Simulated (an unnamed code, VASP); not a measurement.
Two plane-wave programs on Hf2F3

```xyz
5
Lattice="4.3800 0.0000 0.0000 0.0000 4.3800 0.0000 0.0000 0.0000 4.3800" Properties=species:S:1:pos:R:3 pbc="T T T"
Hf    2.1900    2.1900    2.1900
Hf    0.0000    0.0000    0.0000
F     0.0000    2.1900    2.1900
F     2.1900    0.0000    2.1900
F     2.1900    2.1900    0.0000
```

Alike in both runs: task relaxation of cell and atoms; functional PBE; k mesh 8 × 8 × 8; occupations gaussian, width 0.1 eV; no spin polarisation.

```csv
,VASP,unnamed code
version,VASP 6.6.1,unnamed code
potentials or method,"VASP PAW PBE potentials, release 64 (Hf_pv, F), cutoff 600 eV","scalar-relativistic, plane waves, PAW"
valence electrons in the cell,41,73
```

VASP gave:

* gap on the k mesh at the Fermi level, each at its own relaxed structure (eV): none
* relaxed volume (Å³/atom): 16.36
* relaxed cell length with the largest relative difference (Å): 4.341

Task: Which values does the unnamed code return?

Result: gap on the k mesh at the Fermi level, each at its own relaxed structure (eV): none; relaxed volume (Å³/atom): 16.69; relaxed cell length with the largest relative difference (Å): 4.370.

A gap of «none» marks a metal or a gap that the smearing closes. VASP's potentials hold 41 valence electrons a cell and the unnamed code's 73, so a difference there can come from the potentials and not from the codes.

Spin-orbit coupling is off throughout. Noted on VASP's run: too few bands were computed for a metal, which may touch its energy and stress.

Time and hardware:

- unnamed code: 29 s of wall time on 1 thread of an Arm Neoverse V2, started by `dft run input.yaml --threads 1 --pin off --max-ram 2048MiB --backend cpu --events-out ev --progress --plain --runs-dir out`.

Each time is that of a single run on a host shared with other jobs, which can slow it. The unnamed code's time covers its whole relaxation, of 4 steps. The unnamed code was a development build.

Checking the settings:

The output of the VASP run above holds a warning:

```
Your highest band is occupied at some k-points! Unless you are
performing a calculation for an insulator or semiconductor, without
unoccupied bands, you have included TOO FEW BANDS!! Please increase
the parameter NBANDS in file INCAR to ensure that the highest band
is unoccupied at all k-points. It is always recommended to include
a few unoccupied bands to accelerate the convergence of
molecular-dynamics runs (even for insulators or semiconductors),
since the presence of unoccupied bands improves wavefunction
prediction and helps to suppress 'band-crossings'.
```

With 24 bands the highest one wasn't always empty. A run without an empty band can't tell whether further states should be occupied, and if they should, its results are off.

The run was repeated with this line in the INCAR, all else as before:

```
NBANDS = 34
```

The warning no longer appears.

|  | first run | second run |
| --- | --- | --- |
| relaxed volume per atom (Å³) | 16.36 | 16.36 |
| relaxed length of the first cell vector (Å) | 4.341 | 4.341 |

Here the values hardly move, which could only be known by checking.

Both runs used VASP 6.6.1, the later one in a build with local bug fixes.
